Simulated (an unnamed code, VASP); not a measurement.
# Te: VASP beside the unnamed code

Wanted: the spread between two codes on one cell, functional and k mesh. The cell is taken from a series of runs on this material, whose earlier steps may have relaxed, scaled, displaced or heated it; both programs get it as it stands.

Program: the unnamed code. Level of theory: plane waves, with VASP 6.6.1 beside it; G0W0 gap at PBE0 form with 5 % exact exchange with an exact-exchange share of 0.05. Results are calculated unless marked as measured.

## 1. The starting structure

It takes space group P3_121 (No. 152, trigonal). Conventional cell: a = 4.457 Å, b = 4.457 Å, c = 5.929 Å, α = 90.00°, β = 90.00°, γ = 120.00°. Nearest to Te lie 2 Te at 2.84 Å.

Structure file:

```xyz
3
Lattice="4.4572 0.0000 0.0000 -2.2286 3.8600 0.0000 0.0000 0.0000 5.9290" Properties=species:S:1:pos:R:3 pbc="T T T"
Te    1.1736    0.0000    1.9763
Te   -0.5868    1.0164    3.9527
Te    1.6418    2.8437    0.0000
```

## 2. VASP: G0W0 gap, PBE0 form with 5 % exact exchange with an exact-exchange share of 0.05

Quasiparticle shifts depend on high empty states and on the cores, so they are the hardest test of two PAW sets.

Lines of VASP's logs that name or quote its potential files are left out.

The run reads the wave functions of an earlier VASP run, which isn't shown here.

The input, INCAR:

```
SYSTEM = Te
PREC = Accurate
ENCUT = 300
ISMEAR = 0
SIGMA = 0.01
LREAL = .FALSE.
LHFCALC = .TRUE.
AEXX = 0.05
GGA = PE
LASPH = .TRUE.
NBANDS = 448
PRECFOCK = Fast
ALGO = EVGW0
NELMGW = 1
ENCUTGW = 150
NOMEGA = 64
NBANDSGW = 32
LWAVE = .FALSE.
LCHARG = .FALSE.
```

The input, POSCAR:

```
Te
1.0
    4.4572000000      0.0000000000      0.0000000000
   -2.2286000000      3.8600484297      0.0000000000
    0.0000000000      0.0000000000      5.9290000000
Te
3
Direct
    0.2633000000      0.0000000000      0.3333333333
    0.0000000000      0.2633000000      0.6666666667
    0.7367000000      0.7367000000      0.0000000000
```

The input, KPOINTS:

```
Automatic mesh
0
Gamma
6 6 4
0 0 0
```

PAW data sets: Te_GW (PBE family, release 64).

Command:

```bash
$ mpirun -np 16 vasp_std
```

Numbers of over 12 decimals in the logs are rounded to 6 here.

What it wrote:

```text
[banner, memory and clock lines left out]
running   16 mpi-ranks, on    1 nodes
 distrk:  each k-point on   16 cores,    1 groups
 distr:  one band on    1 cores,   16 groups

 POSCAR found type information on POSCAR Te
 POSCAR found :  1 types and       3 ions
|                                                                             |
|           W    W    AA    RRRRR   N    N  II  N    N   GGGG   !!!           |
|           W    W   A  A   R    R  NN   N  II  NN   N  G    G  !!!           |
|           W    W  A    A  R    R  N N  N  II  N N  N  G       !!!           |
|           W WW W  AAAAAA  RRRRR   N  N N  II  N  N N  G  GGG   !            |
|           WW  WW  A    A  R   R   N   NN  II  N   NN  G    G                |
|           W    W  A    A  R    R  N    N  II  N    N   GGGG   !!!           |
|                                                                             |
|     For optimal performance we recommend to set                             |
|       NCORE = 2 up to number-of-cores-per-socket                            |
|     NCORE specifies how many cores store one orbital (NPAR=cpu/NCORE).      |
|     This setting can greatly improve the performance of VASP for DFT.       |
|     The default, NCORE=1 might be grossly inefficient on modern             |
|     multi-core architectures or massively parallel machines. Do your [...]  |
|     Unfortunately you need to use the default for GW and RPA                |
|     calculations (for HF NCORE is supported but not extensively tested      |
|     yet).                                                                   |
|                                                                             |

|                                                                             |
|           W    W    AA    RRRRR   N    N  II  N    N   GGGG   !!!           |
|           W    W   A  A   R    R  NN   N  II  NN   N  G    G  !!!           |
|           W    W  A    A  R    R  N N  N  II  N N  N  G       !!!           |
|           W WW W  AAAAAA  RRRRR   N  N N  II  N  N N  G  GGG   !            |
|           WW  WW  A    A  R   R   N   NN  II  N   NN  G    G                |
|           W    W  A    A  R    R  N    N  II  N    N   GGGG   !!!           |
|                                                                             |
|     The default for ENCUTGWSOFT is different in this version of VASP.       |
|     please manually set ENCUTGWSOFT =150 in the INCAR file.                 |
|                                                                             |

 LDA part: xc-table for (Slater+PW92), standard interpolation
 found WAVECAR, reading the header
 POSCAR, INCAR and KPOINTS ok, starting setup
 FFT: planning ... GRIDC
 FFT: planning ... GRID_SOFT
 FFT: planning ... GRID
 reading WAVECAR
 the WAVECAR file was read successfully
 initial charge from wavefunction

 The Fermi energy was updated, please check that it is located mid-gap
 values below the HOMO (VB) or above the LUMO (CB) will cause erroneous energies
 E-fermi :   5.9626

 calculate exact exchange contribution
 the WAVEDER file was read successfully
|                                                                             |
|           W    W    AA    RRRRR   N    N  II  N    N   GGGG   !!!           |
|           W    W   A  A   R    R  NN   N  II  NN   N  G    G  !!!           |
|           W    W  A    A  R    R  N N  N  II  N N  N  G       !!!           |
|           W WW W  AAAAAA  RRRRR   N  N N  II  N  N N  G  GGG   !            |
|           WW  WW  A    A  R   R   N   NN  II  N   NN  G    G                |
|           W    W  A    A  R    R  N    N  II  N    N   GGGG   !!!           |
|                                                                             |
|     Automatic setting of frequency mesh for GW failed. Frequency mesh       |
|     properly not suitable for determining QP energies. Consider             |
|     increasing number of kpoints.                                           |
|                                                                             |

energies w=
    0.000    0.000    0.206    0.000    0.412    0.000    0.617    0.000
    0.821    0.000    1.023    0.000    1.222    0.000    1.420    0.000
    1.615    0.000    1.807    0.000    1.996    0.000    2.183    0.000
    2.367    0.000    2.549    0.000    2.728    0.000    2.905    0.000
    3.081    0.000    3.255    0.000    3.427    0.000    3.599    0.000
    3.771    0.000    3.942    0.000    4.114    0.000    4.286    0.000
    4.459    0.000    4.634    0.000    4.811    0.000    4.991    0.000
    5.175    0.000    5.362    0.000    5.554    0.000    5.751    0.000
    5.954    0.000    6.165    0.000    6.383    0.000    6.612    0.000
    6.852    0.000    7.103    0.000    7.369    0.000    7.650    0.000
    7.952    0.000    8.274    0.000    8.621    0.000    8.997    0.000
    9.406    0.000    9.854    0.000   10.351    0.000   10.902    0.000
   11.519    0.000   12.217    0.000   13.015    0.000   13.935    0.000
   15.010    0.000   16.283    0.000   17.816    0.000   19.696    0.000
   22.058    0.000   25.112    0.000   29.208    0.000   34.982    0.000
   43.716    0.000   58.433    0.000   88.394    0.000  182.290    0.000
 responsefunction array rank=     464
 LDA part: xc-table for (Slater+PW92), standard interpolation

 allocating   4 responsefunctions rank=   464
 shmem allocating  64 responsefunctions rank=   464
 response function shared by NCSHMEM nodes    1
 Doing            4  frequencies on each core in blocks of           64
NQ=   1    0.0000    0.0000    0.0000,
|.........|.........|.........|.........|.........|.........|.........|.........
 performed       1826000 updates of chi_q(r,r)
 total number of BLAS operations       2945.01 Gflops
NQ=   2    0.1667    0.0000    0.0000,
|.........|.........|.........|.........|.........|.........|.........|.........
 performed       6232000 updates of chi_q(r,r)
 total number of BLAS operations       9707.89 Gflops
NQ=   3    0.3333    0.0000    0.0000,
|.........|.........|.........|.........|.........|.........|.........|.........
 performed      10638000 updates of chi_q(r,r)
 total number of BLAS operations      15985.70 Gflops
NQ=   4    0.5000    0.0000    0.0000,
|.........|.........|.........|.........|.........|.........|.........|.........
 performed      13496000 updates of chi_q(r,r)
 total number of BLAS operations      20096.40 Gflops
NQ=   5    0.1667    0.1667    0.0000,
|.........|.........|.........|.........|.........|.........|.........|.........
 performed      16984000 updates of chi_q(r,r)
 total number of BLAS operations      25137.99 Gflops
NQ=   6    0.3333    0.1667    0.0000,
|.........|.........|.........|.........|.........|.........|.........|.........
 performed      22250000 updates of chi_q(r,r)
 total number of BLAS operations      32359.46 Gflops
NQ=   7    0.3333    0.3333    0.0000,
|.........|.........|.........|.........|.........|.........|.........|.........
 performed      24362000 updates of chi_q(r,r)
 total number of BLAS operations      35340.96 Gflops
NQ=   8    0.0000    0.0000    0.2500,
|.........|.........|.........|.........|.........|.........|.........|.........
 performed      26818000 updates of chi_q(r,r)
 total number of BLAS operations      39008.94 Gflops
NQ=   9    0.1667    0.0000    0.2500,
|.........|.........|.........|.........|.........|.........|.........|.........
 performed      31224000 updates of chi_q(r,r)
 total number of BLAS operations      45618.30 Gflops
NQ=  10    0.0000    0.1667    0.2500,
|.........|.........|.........|.........|.........|.........|.........|.........
 performed      35630000 updates of chi_q(r,r)
 total number of BLAS operations      52227.65 Gflops
NQ=  11    0.3333    0.0000    0.2500,
|.........|.........|.........|.........|.........|.........|.........|.........
 performed      40036000 updates of chi_q(r,r)
 total number of BLAS operations      58745.74 Gflops
NQ=  12    0.0000    0.3333    0.2500,
|.........|.........|.........|.........|.........|.........|.........|.........
 performed      44442000 updates of chi_q(r,r)
 total number of BLAS operations      65263.83 Gflops
NQ=  13    0.5000    0.0000    0.2500,
|.........|.........|.........|.........|.........|.........|.........|.........
 performed      48848000 updates of chi_q(r,r)
 total number of BLAS operations      71482.28 Gflops
NQ=  14    0.1667    0.1667    0.2500,
|.........|.........|.........|.........|.........|.........|.........|.........
 performed      54114000 updates of chi_q(r,r)
 total number of BLAS operations      79236.52 Gflops
NQ=  15    0.3333    0.1667    0.2500,
|.........|.........|.........|.........|.........|.........|.........|.........
 performed      59380000 updates of chi_q(r,r)
 total number of BLAS operations      86811.07 Gflops
NQ=  16   -0.1667    0.5000    0.2500,
|.........|.........|.........|.........|.........|.........|.........|.........
 performed      64646000 updates of chi_q(r,r)
 total number of BLAS operations      94385.62 Gflops
NQ=  17    0.3333    0.3333    0.2500,
|.........|.........|.........|.........|.........|.........|.........|.........
 performed      67446000 updates of chi_q(r,r)
 total number of BLAS operations      98451.93 Gflops
NQ=  18    0.0000    0.0000    0.5000,
|.........|.........|.........|.........|.........|.........|.........|.........
 performed      69272000 updates of chi_q(r,r)
 total number of BLAS operations     101178.16 Gflops
NQ=  19    0.1667    0.0000    0.5000,
|.........|.........|.........|.........|.........|.........|.........|.........
 performed      73678000 updates of chi_q(r,r)
 total number of BLAS operations     107879.42 Gflops
NQ=  20    0.3333    0.0000    0.5000,
|.........|.........|.........|.........|.........|.........|.........|.........
 performed      78084000 updates of chi_q(r,r)
 total number of BLAS operations     114157.23 Gflops
NQ=  21    0.5000    0.0000    0.5000,
|.........|.........|.........|.........|.........|.........|.........|.........
 performed      80942000 updates of chi_q(r,r)
 total number of BLAS operations     118114.27 Gflops
NQ=  22    0.1667    0.1667    0.5000,
|.........|.........|.........|.........|.........|.........|.........|.........
 performed      84430000 updates of chi_q(r,r)
 total number of BLAS operations     123227.29 Gflops
NQ=  23    0.3333    0.1667    0.5000,
|.........|.........|.........|.........|.........|.........|.........|.........
 performed      89696000 updates of chi_q(r,r)
 total number of BLAS operations     130945.43 Gflops
NQ=  24    0.3333    0.3333    0.5000,
|.........|.........|.........|.........|.........|.........|.........|.........
 performed      91808000 updates of chi_q(r,r)
 total number of BLAS operations     133842.34 Gflops
 resolving degeneracies of screened two electron integrals

 calculate QP shifts <psi_nk| G(iteration)W_0 |psi_nk>: iteration 1
 entering main loop
```

Hardware: 16 MPI ranks of AMD EPYC 9R45 (Zen 5), shared host.

From OUTCAR (step 2):

```text
ion  position               nearest neighbor table
   1  0.263  0.000  0.333-   3 2.84   2 2.84   3 3.49   3 3.49   2 3.49   2 3.49
   2  0.000  0.263  0.667-   3 2.84   1 2.84   3 3.49   3 3.49   1 3.49   1 3.49
   3  0.737  0.737  0.000-   2 2.84   1 2.84   1 3.49   2 3.49   2 3.49   1 3.49

  LATTYP: Found a hexagonal cell.
 ALAT       =     4.4572000000
 C/A-ratio  =     1.3302073050

 Subroutine GETGRP returns: Found  6 space group operations
 (whereof  2 operations were pure point group operations)

The static configuration has the point symmetry C_2 .
 The point group associated with its full space group is D_3 .

 Found     24 irreducible k-points:

   k-points           NKPTS =     24   k-points in BZ     NKDIM =    144   number of bands    NBANDS=    448

   dimension x,y,z NGX =    28 NGY =   28 NGZ =   36
   dimension x,y,z NGXF=    56 NGYF=   56 NGZF=   72

   ENCUT  =  300.0 eV  22.05 Ry    4.70 a.u.   6.29  6.29  8.37*2*pi/ulx,y,z

   NELECT =      18.0000    total number of electrons

  energy-cutoff  :      300.00
  volume of cell :      102.01
      direct lattice vectors                 reciprocal lattice vectors
     4.457200000  0.000000000  0.000000000     0.224356098  0.129532054  0.000000000
    -2.228600000  3.860048430  0.000000000     0.000000000  0.259064107  0.000000000
     0.000000000  0.000000000  5.929000000     0.000000000  0.000000000  0.168662506

 k-points in reciprocal lattice and weights: Automatic mesh
   0.00000000  0.00000000  0.00000000       0.007
   0.16666667  0.00000000  0.00000000       0.042
   0.33333333  0.00000000  0.00000000       0.042
   0.50000000  0.00000000  0.00000000       0.021
   0.16666667  0.16666667  0.00000000       0.042
   0.33333333  0.16666667  0.00000000       0.083
   0.33333333  0.33333333  0.00000000       0.014
   0.00000000  0.00000000  0.25000000       0.014
   0.16666667  0.00000000  0.25000000       0.042
[...]
0.33333333  0.16666667  0.50000000       0.083
   0.33333333  0.33333333  0.50000000       0.014

 E-fermi :   5.9626

 QP shifts <psi_nk| G(iteration)W_0 |psi_nk>: iteration 1
 for sc-GW calculations column KS-energies equals QP-energies in previous step
 and V_xc(KS)=  KS-energies - (<T + V_ion + V_H > + <T+V_H+V_ion>^1  + <V_x>^1)
 k-point   1 :       0.0000    0.0000    0.0000
  band No.  KS-energies  QP-energies   sigma(KS)   V_xc(KS)     V^pw_x(r,r')   Z            occupation Imag(sigma)
    ...
      6       2.9528       2.7054     -11.3102     -10.9652     -12.6003       0.7173       2.0000       0.0255
      7       4.0846       3.7741     -10.7864     -10.3490     -12.2133       0.7098       2.0000       0.0235
      8       4.0846       3.7741     -10.7864     -10.3490     -12.2133       0.7098       2.0000       0.0235
      9       5.0119       4.6747     -11.0412     -10.5742     -12.1536       0.7221       2.0000       0.0075
     10       7.0397       6.9097     -10.6117     -10.4322      -7.0997       0.7240       0.0000      -0.1136
     11       7.0397       6.9097     -10.6117     -10.4322      -7.0997       0.7240       0.0000      -0.1136
     12       7.6962       7.5508     -10.4327     -10.2309      -6.5224       0.7199       0.0000      -0.1222
     13      11.0198      10.7008      -8.4554      -8.0335      -3.9528       0.7562       0.0000      -0.1506
    ...

 k-point   2 :       0.1667    0.0000    0.0000
  band No.  KS-energies  QP-energies   sigma(KS)   V_xc(KS)     V^pw_x(r,r')   Z            occupation Imag(sigma)
    ...
      6       2.6133       2.3408     -10.9539     -10.5662     -12.8413       0.7031       2.0000       0.0869
      7       4.4852       4.1852     -11.0953     -10.6790     -12.1191       0.7208       2.0000       0.0036
      8       4.8431       4.5230     -11.1328     -10.6905     -12.0869       0.7238       2.0000       0.0020
      9       4.9934       4.6688     -11.0503     -10.6039     -11.8763       0.7271       2.0000       0.0013
     10       6.8687       6.7341     -10.3979     -10.2146      -7.0594       0.7348       0.0000      -0.1088
     11       6.9747       6.8394     -10.4774     -10.2920      -7.0603       0.7302       0.0000      -0.1112
     12       7.5874       7.4333     -10.3727     -10.1599      -6.5851       0.7240       0.0000      -0.1176
     13      10.4756      10.1486      -8.1486      -7.7157      -3.6936       0.7556       0.0000      -0.1389
    ...

 k-point   3 :       0.3333    0.0000    0.0000
  band No.  KS-energies  QP-energies   sigma(KS)   V_xc(KS)     V^pw_x(r,r')   Z            occupation Imag(sigma)
    ...
      6       2.1315       1.8698     -10.6810     -10.3054     -12.9772       0.6968       2.0000       0.1490
      7       3.3756       3.0982     -10.5294     -10.1380     -12.0270       0.7088       2.0000       0.0537
      8       4.7298       4.4152     -10.9990     -10.5661     -11.8179       0.7267       2.0000      -0.0018
      9       4.9378       4.6138     -11.1532     -10.7068     -12.0638       0.7257       2.0000       0.0021
     10       6.9328       6.7787     -10.2670     -10.0578      -6.8857       0.7372       0.0000      -0.1089
     11       7.1141       6.9655     -10.2148     -10.0128      -6.6946       0.7359       0.0000      -0.1103
     12       8.8593       8.6819     -11.0898     -10.8404      -6.9429       0.7112       0.0000      -0.1826
     13       9.4564       9.1153      -7.9854      -7.5391      -3.8038       0.7643       0.0000      -0.1186
    ...

 k-point   4 :       0.5000    0.0000    0.0000
  band No.  KS-energies  QP-energies   sigma(KS)   V_xc(KS)     V^pw_x(r,r')   Z            occupation Imag(sigma)
    ...
      6       2.1637       1.8990     -10.6192     -10.2388     -12.9193       0.6957       2.0000       0.1451
      7       2.2243       1.9744     -10.2294      -9.8715     -12.5466       0.6983       2.0000       0.1725
      8       4.6476       4.3265     -10.8423     -10.4000     -11.6771       0.7261       2.0000      -0.0005
      9       4.9185       4.5991     -11.1490     -10.7092     -12.0245       0.7264       2.0000       0.0005
     10       6.9307       6.7670     -10.1979      -9.9768      -6.8278       0.7401       0.0000      -0.1079
     11       7.0412       6.8861     -10.1547      -9.9443      -6.6977       0.7374       0.0000      -0.1078
     12       9.0677       8.7199      -7.9474      -7.4941      -3.8772       0.7672       0.0000      -0.1133
     13       9.8303       9.6302     -11.3908     -11.1069      -6.6618       0.7044       0.0000      -0.2967
    ...

[... 4 further parts left out ...]
```

## Does the coarse frequency grid matter?

The log of VASP's run of step 2 flags a fault:

```text
 -----------------------------------------------------------------------------
|                                                                             |
|           W    W    AA    RRRRR   N    N  II  N    N   GGGG   !!!           |
|           W    W   A  A   R    R  NN   N  II  NN   N  G    G  !!!           |
|           W    W  A    A  R    R  N N  N  II  N N  N  G       !!!           |
|           W WW W  AAAAAA  RRRRR   N  N N  II  N  N N  G  GGG   !            |
|           WW  WW  A    A  R   R   N   NN  II  N   NN  G    G                |
|           W    W  A    A  R    R  N    N  II  N    N   GGGG   !!!           |
|                                                                             |
|     Automatic setting of frequency mesh for GW failed. Frequency mesh       |
|     properly not suitable for determining QP energies. Consider             |
|     increasing number of kpoints.                                           |
|                                                                             |
 -----------------------------------------------------------------------------
```

With NOMEGA = 64 and the range left to VASP, the grid reaches 182 eV, and near 10 eV its points lie 0.50 eV apart. Its first step, 0.21 eV, is too large beside a starting gap of 0.34 eV. The warning suggests more k points, but the grid itself can be refined on the same mesh. A coarse grid also brings a wide broadening, because the default CSHIFT goes as OMEGAMAX/NOMEGA, and that shifts the quasiparticle levels.

The rerun takes more frequencies, sets the end of the grid's dense part (OMEGAMAX), and fixes CSHIFT so that grid and broadening can be tested one at a time. After a fresh ground state and empty bands, the GW step runs with these changes:

```diff
-NOMEGA = 64
+NOMEGA = 384
+MAXMEM = 1400
+OMEGAMAX = 30
+CSHIFT = 0.2
```

MAXMEM only caps each rank's memory. All runs of the test:

| run | NOMEGA | OMEGAMAX (eV) | CSHIFT (eV) | spacing near 10 eV (eV) | grid warning | gap (eV) |
| --- | --- | --- | --- | --- | --- | --- |
| first run | 64 | default | default | 0.50 | yes | 0.545 |
| the same again | 64 | default | default | 0.50 | yes | 0.545 |
| test | 192 | 30 | 0.4 | 0.12 | no | 0.553 |
| test | 192 | 30 | 0.2 | 0.12 | no | 0.530 |
| rerun | 384 | 30 | 0.2 | 0.13 | no | 0.529 |

Doubling the grid from 192 to 384 points moves the gap by 2 meV, and the warning is gone. By the logs the larger grid is no finer near 10 eV, so it doesn't test the spacing there. Halving the broadening from 0.4 to 0.2 eV moves it by 23 meV. Apart from that spacing, that leaves about 0.02 eV of doubt from the frequency integration. Differences are taken before rounding. The first run was on 16 MPI ranks of AMD EPYC 9R45 (Zen 5), shared host. The new runs used another build of VASP 6.6.1, on 32 MPI ranks of AMD EPYC (Zen 5) in a virtual machine, shared host.

The gap goes from 0.545 to 0.529 eV. So the coarse grid happened to matter little here, which only the rerun could show. Convergence in the bands, the response cutoff and the k mesh is a separate matter, which this test doesn't settle.

[end of part 1 of 2]

[Lines on the potential files, build, host, timing and source positions are cut from VASP's logs without a mark.]

[Logs are printed without paths, hosts, clocks, repeated set-up lines and the standing remarks that a program may print on its own settings, such as how far it seeks lower states.]

[Hosts, paths, dates, database ids (printed as entryN), source tags and the programs' standing remarks are cut or masked in the printed files.]
